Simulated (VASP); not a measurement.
# A VASP study of ZnO (zincite) (PBE): structure first, properties next, part 5 of 7

How well does PBE reproduce what experiment finds for ZnO (zincite)? The cell is relaxed first, and properties follow on it. The start is a cell from a database of measured crystal structures.

VASP 6.6.1, plane waves and PAW; the level of theory is named at each step.

So far, gap on the k-mesh (eV): 0.717 in steps 2, 3, 4 and 6. The relaxed cell has a = 3.289, c = 5.302 Å (conventional setting).

## 7. Zone-centre phonons (PBE) (continued)

Level of this step: PBE; plane waves and PAW (Zn, O) (VASP).

Parts of OUTCAR (step 7):

```text
   NELECT =      36.0000    total number of electrons

  Total        0.0063674      0.0063674      0.0145341      0.0000000     -0.0000000      0.0000000
  in kB        0.2054531      0.2054531      0.4689649      0.0000000     -0.0000000      0.0000000
  external PRESSURE =       0.2932904 kB  Pullay stress =       0.0000000 kB

 POSITION                                       TOTAL-FORCE (eV/Angst)
 -----------------------------------------------------------------------------------
     -0.00000      1.89862      2.64934         0.000000     -0.000000      0.008707
      1.64425      0.94931      5.30028         0.000000      0.000000      0.008707
      1.64425      0.94931      2.01107        -0.000000      0.000000     -0.008707
     -0.00000      1.89862      4.66201         0.000000     -0.000000     -0.008707
 -----------------------------------------------------------------------------------
    total drift:                               -0.000001     -0.000001     -0.000689

 MACROSCOPIC STATIC DIELECTRIC TENSOR (including local field effects in DFT)
 ------------------------------------------------------
           7.212555    -0.000000     0.000000
           0.000000     7.212555    -0.000000
           0.000000     0.000000     6.889288
 ------------------------------------------------------

 PIEZOELECTRIC TENSOR (including local field effects)  for field in x, y, z        (C/m^2)
          XX          YY          ZZ          XY          YZ          ZX
  --------------------------------------------------------------------------------
  x    -0.00000     0.00000    -0.00000     0.00000     0.00000     0.42153
  y    -0.00000     0.00000     0.00000    -0.00000     0.42153     0.00000
  z     0.39877     0.39877    -0.80301     0.00000     0.00000     0.00000

 BORN EFFECTIVE CHARGES (including local field effects) (in |e|, cummulative output)
 ---------------------------------------------------------------------------------
 ion    1
    1     2.17774     0.00000     0.00000
    2     0.00000     2.17774     0.00000
    3     0.00000     0.00000     2.22596
 ion    2
    1     2.17774     0.00000     0.00000
    2     0.00000     2.17774     0.00000
    3     0.00000     0.00000     2.22596
 ion    3
    1    -2.17774     0.00000     0.00000
    2    -0.00000    -2.17774     0.00000
    3    -0.00000     0.00000    -2.22596
 ion    4
    1    -2.17774    -0.00000     0.00000
    2     0.00000    -2.17774    -0.00000
    3     0.00000     0.00000    -2.22596

 Eigenvectors and eigenvalues of the dynamical matrix
 ----------------------------------------------------

   1 f  =   15.266030 THz    95.919297 2PiTHz  509.219957 cm-1    63.135200 meV
             X         Y         Z           dx          dy          dz
     -0.000000  1.898620  2.649337     0.000000    0.000000   -0.080871
      1.644253  0.949310  5.300276    -0.000000   -0.000000    0.080871
      1.644253  0.949310  2.011066    -0.000000   -0.000000   -0.702467
     -0.000000  1.898620  4.662005     0.000000    0.000000    0.702467

   2 f  =   12.117713 THz    76.137838 2PiTHz  404.203406 cm-1    50.114813 meV
             X         Y         Z           dx          dy          dz
     -0.000000  1.898620  2.649337     0.262709    0.000001   -0.000000
      1.644253  0.949310  5.300276    -0.262709   -0.000001    0.000000
      1.644253  0.949310  2.011066    -0.656494   -0.000002    0.000000
     -0.000000  1.898620  4.662005     0.656494    0.000002   -0.000000

   3 f  =   12.117713 THz    76.137838 2PiTHz  404.203406 cm-1    50.114813 meV
             X         Y         Z           dx          dy          dz
     -0.000000  1.898620  2.649337     0.000001   -0.262709    0.000000
      1.644253  0.949310  5.300276    -0.000001    0.262709   -0.000000
      1.644253  0.949310  2.011066    -0.000002    0.656494    0.000000
     -0.000000  1.898620  4.662005     0.000002   -0.656494    0.000000

   4 f  =   11.202984 THz    70.390426 2PiTHz  373.691328 cm-1    46.331799 meV
[...]
1.644253  0.949310  5.300276     0.000000   -0.313982    0.000000
      1.644253  0.949310  2.011066    -0.000000    0.633573   -0.000000
     -0.000000  1.898620  4.662005    -0.000000    0.633573   -0.000000

   6 f  =   10.510988 THz    66.042484 2PiTHz  350.608811 cm-1    43.469933 meV
             X         Y         Z           dx          dy          dz
     -0.000000  1.898620  2.649337     0.000000    0.000000    0.314730
      1.644253  0.949310  5.300276     0.000000    0.000000    0.314730
      1.644253  0.949310  2.011066    -0.000000   -0.000000   -0.633202
     -0.000000  1.898620  4.662005    -0.000000   -0.000000   -0.633202

   7 f  =    7.380716 THz    46.374405 2PiTHz  246.194179 cm-1    30.524174 meV
             X         Y         Z           dx          dy          dz
     -0.000000  1.898620  2.649337     0.000000    0.000000   -0.702467
      1.644253  0.949310  5.300276     0.000000    0.000000    0.702467
      1.644253  0.949310  2.011066    -0.000000   -0.000000    0.080871
     -0.000000  1.898620  4.662005    -0.000000   -0.000000   -0.080871

   8 f  =    2.792762 THz    17.547440 2PiTHz   93.156505 cm-1    11.549929 meV
             X         Y         Z           dx          dy          dz
     -0.000000  1.898620  2.649337     0.656494    0.000073   -0.000000
      1.644253  0.949310  5.300276    -0.656494   -0.000073   -0.000000
      1.644253  0.949310  2.011066     0.262709    0.000029   -0.000000
     -0.000000  1.898620  4.662005    -0.262709   -0.000029   -0.000000

   9 f  =    2.792762 THz    17.547440 2PiTHz   93.156505 cm-1    11.549929 meV
             X         Y         Z           dx          dy          dz
     -0.000000  1.898620  2.649337     0.000073   -0.656494    0.000000
      1.644253  0.949310  5.300276    -0.000073    0.656494   -0.000000
      1.644253  0.949310  2.011066     0.000029   -0.262709   -0.000000
     -0.000000  1.898620  4.662005    -0.000029    0.262709    0.000000

  10 f/i=    0.008246 THz     0.051809 2PiTHz    0.275046 cm-1     0.034101 meV
             X         Y         Z           dx          dy          dz
     -0.000000  1.898620  2.649337    -0.011874   -0.633462   -0.000000
      1.644253  0.949310  5.300276    -0.011874   -0.633462   -0.000000
      1.644253  0.949310  2.011066    -0.005885   -0.313927   -0.000000
     -0.000000  1.898620  4.662005    -0.005885   -0.313927   -0.000000

  11 f/i=    0.008246 THz     0.051809 2PiTHz    0.275046 cm-1     0.034101 meV
             X         Y         Z           dx          dy          dz
     -0.000000  1.898620  2.649337     0.633462   -0.011874    0.000000
      1.644253  0.949310  5.300276     0.633462   -0.011874    0.000000
      1.644253  0.949310  2.011066     0.313927   -0.005885    0.000000
     -0.000000  1.898620  4.662005     0.313927   -0.005885    0.000000

  12 f/i=    0.020147 THz     0.126586 2PiTHz    0.672022 cm-1     0.083320 meV
             X         Y         Z           dx          dy          dz
     -0.000000  1.898620  2.649337    -0.000000   -0.000000    0.633202
      1.644253  0.949310  5.300276    -0.000000   -0.000000    0.633202
      1.644253  0.949310  2.011066    -0.000000   -0.000000    0.314730
     -0.000000  1.898620  4.662005    -0.000000   -0.000000    0.314730

 MACROSCOPIC STATIC DIELECTRIC TENSOR IONIC CONTRIBUTION
 ------------------------------------------------------
           5.230429     0.000000     0.000000
           0.000000     5.230429     0.000000
           0.000000     0.000000     6.196633
 ------------------------------------------------------

 ELASTIC MODULI CONTR FROM IONIC RELAXATION (kBar)
 Direction    XX          YY          ZZ          XY          YZ          ZX
 --------------------------------------------------------------------------------
 XX        -564.9424    236.7393    323.6312     -0.0000     -0.0000      0.0000
 YY         236.7393   -564.9424    323.6312      0.0000     -0.0000     -0.0000
 ZZ         323.6312    323.6312   -638.2461     -0.0000      0.0000      0.0000
 XY          -0.0000      0.0000     -0.0000   -400.8408      0.0000     -0.0000
 YZ          -0.0000      0.0000      0.0000      0.0000   -141.3867     -0.0000
 ZX           0.0000     -0.0000      0.0000     -0.0000     -0.0000   -135.5839
 --------------------------------------------------------------------------------

 PIEZOELECTRIC TENSOR IONIC CONTR  for field in x, y, z        (C/m^2)
          XX          YY          ZZ          XY          YZ          ZX
  --------------------------------------------------------------------------------
  x     0.00000    -0.00000     0.00000    -0.00000    -0.00000    -0.79240
  y     0.00000    -0.00000     0.00000     0.00000    -0.80918    -0.00000
  z    -0.94887    -0.94887     1.87130     0.00000    -0.00000    -0.00000

[... 9 parts as in an earlier step ...]

[... 2 further parts left out ...]
```

Energies printed during the response cycles are not total energies of the cell. With a direct gap this small, the dielectric response converges slowly with the mesh, so tensor and charges are uncertain; a mesh that holds the point of the least gap tends to give too large a tensor.

This step gave:

| Quantity | Value |
| --- | --- |
| bands | 24 |
| irreducible k-points | 30 |
| pressure of the cell | 0.02933 GPa |
| largest force of the cell | 0.008707 eV/Å |
| Fermi energy | 1.127 eV |
| gap on the k-mesh | 0.7169 eV |
| least direct gap on the k-mesh | 0.7169 eV |

Electronic dielectric tensor with local fields:

```
7.21 0.00 0.00
0.00 7.21 0.00
0.00 0.00 6.89
```

Born effective charge (e), principal values of the symmetric part by kind of site:

```
atom  atoms with these values    low  middle   high   mean
 Zn1                        2   2.18    2.18   2.23   2.19
  O3                        2  -2.23   -2.18  -2.18  -2.19
```

In full for Zn1:

```
2.18 0.00 0.00
0.00 2.18 0.00
0.00 0.00 2.23
```

Transverse limit, no LO-TO splitting. Modes at Γ, with each element's share of the kinetic energy:

```
mode  frequency (cm⁻¹)  symmetry  Zn %  O %
   1              -0.7  acoustic    80   20
   2              -0.3  acoustic    80   20
   3              -0.3  acoustic    80   20
   4              93.2        E2    86   14
   5              93.2        E2    86   14
   6             246.2         B    99    1
   7             350.6        A1    20   80
   8             373.7        E1    20   80
   9             373.7        E1    20   80
  10             404.2        E2    14   86
  11             404.2        E2    14   86
  12             509.2         B     1   99
```

Displacements in mode 4 (93.2 cm⁻¹), the largest set to 1:
```
Zn1  0.00 -1.00  0.00
Zn2  0.00  1.00  0.00
O3   0.00 -0.81  0.00
O4   0.00  0.81  0.00
```

Displacements in mode 10 (404.2 cm⁻¹), the largest set to 1:
```
Zn1  0.00 -0.20  0.00
Zn2  0.00  0.20  0.00
O3   0.00  1.00  0.00
O4   0.00 -1.00  0.00
```

The three acoustic modes lie within 0.7 cm⁻¹ of zero, and all others are real. By the characters of their eigenvectors the optical modes sort into (cm⁻¹) Raman active: E2 93, A1 351, E1 374, E2 404; infrared active: A1 351, E1 374; silent: B 246, B 509. B labels carry no number here, since it depends on the setting of the axes.

## 8. Independent-particle dielectric function (PBE)

LOPTICS sums transitions from filled to empty bands. The mesh is finer than in the run before. NBANDS is raised for it.

INCAR

```
SYSTEM = ZnO
PREC = Accurate
ENCUT = 520
EDIFF = 1E-06
NELM = 100
ISMEAR = 0
SIGMA = 0.05
LREAL = .FALSE.
ALGO = Normal
GGA = PE
NBANDS = 50
LORBIT = 11
LWAVE = .FALSE.
LCHARG = .FALSE.
KPAR = 4
LOPTICS = .TRUE.
NEDOS = 1500
CSHIFT = 0.1
```

POSCAR

```
ZnO
1.0
    3.2885064752      0.0000000000      0.0000000000
   -1.6442532376      2.8479301480      0.0000000000
    0.0000000000      0.0000000000      5.3018776255
Zn O
2 2
Direct
    0.3333333333      0.6666666667      0.4996979181
    0.6666666667      0.3333333333      0.9996979181
    0.6666666667      0.3333333333      0.3793120819
    0.3333333333      0.6666666667      0.8793120819
```

KPOINTS

```
Automatic mesh
0
Gamma
12 12 6
0 0 0
```

Potentials, in the order of the species: Zn and O (PBE family, release 64).

Command:

```sh
$ mpirun -np 4 vasp_std
```

The log of the run:

```text
[... set-up lines as in an earlier step ...]
 entering main loop
       N       E                     dE             d eps       ncg     rms          rms(c)
DAV:   1     0.314031114474E+03    0.31403E+03   -0.14499E+04  8974   0.104E+03
DAV:   2     0.186450823917E+02   -0.29539E+03   -0.25339E+03  7624   0.276E+02
DAV:   3    -0.202357110263E+02   -0.38881E+02   -0.37736E+02  8706   0.890E+01
[... 7 lines left out ...]
DAV:  11    -0.178585857352E+02   -0.31372E-03   -0.19927E-04  8212   0.627E-02    0.493E-02
DAV:  12    -0.178585732973E+02    0.12438E-04   -0.10400E-05  8642   0.346E-02    0.110E-02
DAV:  13    -0.178585737019E+02   -0.40466E-06   -0.28502E-06  8310   0.797E-03
   1 F= -.17858574E+02 E0= -.17858574E+02  d E =-.126873E-11
 optical routines
 imaginary and real dielectric function
 recalculating local potential from charge density
 direction            1
 direction            2
 direction            3
```

Wall time 74 s (4 MPI ranks of AMD EPYC 7R43, shared host); peak memory 1.4 GiB; 4.8 min of CPU time.

Parts of OUTCAR (step 8):

```text
   k-points           NKPTS =     76   k-points in BZ     NKDIM =     76   number of bands    NBANDS=     50

   NELECT =      36.0000    total number of electrons

 E-fermi :   1.0454

 k-point     1 :       0.0000    0.0000    0.0000
  band No.  band energies     occupation
    ...
     14       0.0914      2.00000
     15       0.0914      2.00000
     16       0.7581      2.00000
     17       0.8347      2.00000
     18       0.8347      2.00000
     19       1.5517      0.00000
     20       5.8931      0.00000
     21       8.8889      0.00000
     22      13.5130      0.00000
     23      13.5131      0.00000
    ...

  Total       -0.0043251     -0.0043251      0.0055628      0.0000000      0.0000000     -0.0000000
  in kB       -0.1395553     -0.1395553      0.1794920      0.0000000      0.0000000     -0.0000000
  external PRESSURE =      -0.0332062 kB  Pullay stress =       0.0000000 kB

 POSITION                                       TOTAL-FORCE (eV/Angst)
 -----------------------------------------------------------------------------------
     -0.00000      1.89862      2.64934        -0.000000      0.000000      0.009051
      1.64425      0.94931      5.30028         0.000000     -0.000000      0.009051
      1.64425      0.94931      2.01107        -0.000000     -0.000000     -0.009051
     -0.00000      1.89862      4.66201         0.000000      0.000000     -0.009051
 -----------------------------------------------------------------------------------
    total drift:                               -0.000001     -0.000001     -0.000638

  FREE ENERGIE OF THE ION-ELECTRON SYSTEM (eV)
  ---------------------------------------------------
  free  energy   TOTEN  =       -17.8585737019 eV

  energy  without entropy=      -17.8585737019  energy(sigma->0) =      -17.85857370

 plasma frequency squared (from intraband transitions) (eV^2)
  --------------------------------------------------------------------------------------
       0.000       0.000       0.000
       0.000       0.000      -0.000
       0.000      -0.000       0.000

[... 9 parts as in an earlier step ...]

[... 7 further parts left out ...]
```

With so small a gap the low-energy part of the spectrum hangs on the few k-points near the gap and is not converged. These are independent-particle spectra without excitons or local fields, and fine structure depends on the mesh and on CSHIFT.

Numbers from this step:

```yaml
scf_cycles: 13
bands: 50
irreducible_k_points: 76
fermi_energy: 1.045 eV
pressure: -0.003321 GPa
gap_on_the_k_mesh: 0.7170 eV
least_direct_gap_on_the_k_mesh: 0.7170 eV
```

The imaginary dielectric function has structure finer than the step of the table below, so its rows give means over 1 eV, whole bins alone (the curve runs from 0 to 25.0 eV). Peaks (eV: height): xx 0.7: 2.55, 1.4: 2.55, 1.9: 2.51, 3.5: 2.12, 4.5: 1.96, 6.8: 3.23, 10.3: 5.22; zz 1.4: 3.42, 5.9: 2.88, 6.8: 4.42, 8.9: 3.07, 10.4: 4.31, 11.7: 4.96, 12.5: 4.81.

Table of imaginary dielectric function by photon energy; means over each step:

```
photon energy (eV)     xx     zz
                 1   1.45   1.51
                 2   1.54   1.66
                 3   1.51   1.67
                 4   1.45   1.60
                 5   1.65   1.65
                 6   2.39   2.35
                 7   2.57   2.98
                 8   2.18   2.44
                 9   2.86   2.75
                10   4.61   3.14
                11   3.72   3.47
                12   3.56   4.38
                13   3.19   3.83
                14   2.65   2.48
                15   1.47   1.30
                16   1.13   1.20
                17  0.931  0.908
                18  0.844  0.919
                19  0.544  0.529
                20  0.481  0.456
                21  0.481  0.446
                22  0.483  0.386
                23  0.411  0.355
                24  0.374  0.386
```

Real dielectric function against photon energy:

```
photon energy (eV)      xx        zz
                 0    5.67      5.65
                 1    4.85      4.86
                 2    3.62      4.41
                 3    3.53      3.83
                 4    3.97      3.61
                 5    4.02      4.01
                 6    3.71      3.30
                 7    2.64      1.88
                 8    3.06      3.02
                 9    3.72      2.57
                10    2.58      3.16
                11   0.868      1.88
                12   0.654      1.15
                13  0.0755    -0.157
                14  -0.784     -1.38
                15  -0.780    -0.670
                16  -0.315    -0.290
                17  0.0255   -0.0275
                18  0.0305  -0.00517
                19  0.0978    0.0742
                20   0.320     0.266
                21   0.350     0.276
                22   0.458     0.419
                23   0.486     0.567
                24   0.601     0.644
```

The mean of ε2 over directions passes 5 % of its top at 0.49 eV, against a least direct gap of 0.72 eV on this mesh; what lies under the gap is the tail of the broadening by CSHIFT.

## 9. Core levels (PBE)

Core levels shift with the potential at each site, so they tell like atoms on unlike sites apart.

Edit INCAR of step 8 so:

```diff
@@ -10,3 +10,3 @@
 GGA = PE
-NBANDS = 50
+NBANDS = 24
 LORBIT = 11
@@ -15,4 +15,2 @@
 KPAR = 4
-LOPTICS = .TRUE.
-NEDOS = 1500
-CSHIFT = 0.1
+ICORELEVEL = 1
```

POSCAR is that of step 8.

KPOINTS

```
Automatic mesh
0
Gamma
8 8 4
0 0 0
```

Command:

```sh
$ mpirun -np 4 vasp_std
```

The log of the run:

```text
[... set-up lines as in an earlier step ...]
 entering main loop
       N       E                     dE             d eps       ncg     rms          rms(c)
[... 15 cycles as in an earlier step ...]
   1 F= -.17857900E+02 E0= -.17857900E+02  d E =-.396645E-18
```

Run time: 19 s. Hardware: 4 MPI ranks; peak memory 0.57 GiB.

OUTCAR, selected parts (step 9):

```text
   NELECT =      36.0000    total number of electrons

 the core state eigenenergies are
   1-  1s  -9517.4553  2s  -1150.9675  2p   -996.6119  3s   -122.5124  3p    -76.7061

   2-  1s  -9517.4553  2s  -1150.9675  2p   -996.6119  3s   -122.5124  3p    -76.7061

   3-  1s   -503.9937
   4-  1s   -503.9937

 E-fermi :   1.1267

[... 20 parts as in an earlier step ...]

[... 1 further part left out ...]
```

These are scalar-relativistic Kohn-Sham levels of the ground state, with no core hole, so they are not binding energies.

This step gave:

```
SCF cycles                     : 15
bands                          : 24
irreducible k-points           : 30
Fermi energy                   : 1.127 eV
pressure                       : 0.03717 GPa
gap on the k-mesh              : 0.7169 eV
least direct gap on the k-mesh : 0.7169 eV
```

Kohn-Sham core levels. Core levels, by row:

```
atom  shell  level below the valence-band top (eV)
 Zn1     1s                                   9518
 Zn1     2s                                   1152
 Zn1     2p                                  997.4
 Zn1     3s                                  123.3
 Zn1     3p                                  77.54
 Zn2     1s                                   9518
 Zn2     2s                                   1152
 Zn2     2p                                  997.4
 Zn2     3s                                  123.3
 Zn2     3p                                  77.54
  O3     1s                                  504.8
  O4     1s                                  504.8
```

Atoms of one element give levels within 0.1 eV of each other.

## Correction: too coarse a k mesh for the dielectric tensor

The dielectric tensor of the phonon run of ZnO at PBE comes from a 8×8×4 mesh. It converges far more slowly with the k mesh than the energy does, because the transitions with the least energy weigh most and often lie in a small part of the zone. VASP doesn't warn of that, so only denser meshes can show it.

The rerun has a denser mesh (without the modes, to save time). Changes to INCAR:

```diff
-KPAR = 4
-IBRION = 8
```

KPOINTS:

```
Automatic mesh
0
Gamma
32 32 16
0 0 0
```

Before and after:

| run | k mesh | ε∞ xx | ε∞ zz | Born charge xx of the first Zn (e) | Born charge xx of the first O (e) | wall time |
| --- | --- | --- | --- | --- | --- | --- |
| first run | 8×8×4 | 7.213 | 6.889 | 2.178 | -2.178 | 7.7 min |
| the same again | 8×8×4 | 7.213 | 6.889 | 2.178 | -2.178 | 62 s (on 32 ranks) |
| test | 12×12×6 | 5.633 | 5.628 | 2.132 | -2.132 | 48 s (on 32 ranks) |
| test | 16×16×8 | 5.331 | 5.377 | 2.124 | -2.124 | 93 s (on 32 ranks) |
| test | 24×24×12 | 5.231 | 5.284 | 2.122 | -2.122 | 4.6 min (on 32 ranks) |
| rerun | 32×32×16 | 5.221 | 5.273 | 2.122 | -2.122 | 28 min |

The last two rows agree within 0.012 in ε∞ and 0.001 e, so these results are converged in this setting to about that. The first run was on 4 MPI ranks of AMD EPYC 7R43 (Zen 3), shared host. The new runs used another build of VASP 6.6.1, and the rerun was on 8 MPI ranks of AMD EPYC (Zen 4) in a virtual machine, shared host.

ε∞ xx goes from 7.213 to 5.221 (-27.6 %), ε∞ zz goes from 6.889 to 5.273 (-23.5 %) and the Born charge xx of the first Zn goes from 2.178 to 2.122 e (-2.6 %). These values supersede the first ones. Other numbers and conclusions above still rest on the first settings, and may be off too.

(Continued in part 6 of 7.)

[Lines on the potential files, build, host, timing and source positions are cut from VASP's logs without a mark.]

[Logs are printed without paths, hosts, clocks, repeated set-up lines and the standing remarks that a program may print on its own settings, such as how far it seeks lower states.]

[Hosts, paths, dates, database ids (printed as entryN), source tags and the programs' standing remarks are cut or masked in the printed files.]

[A measured line is paired with the nearest computed mode of its activity, which favours agreement.]
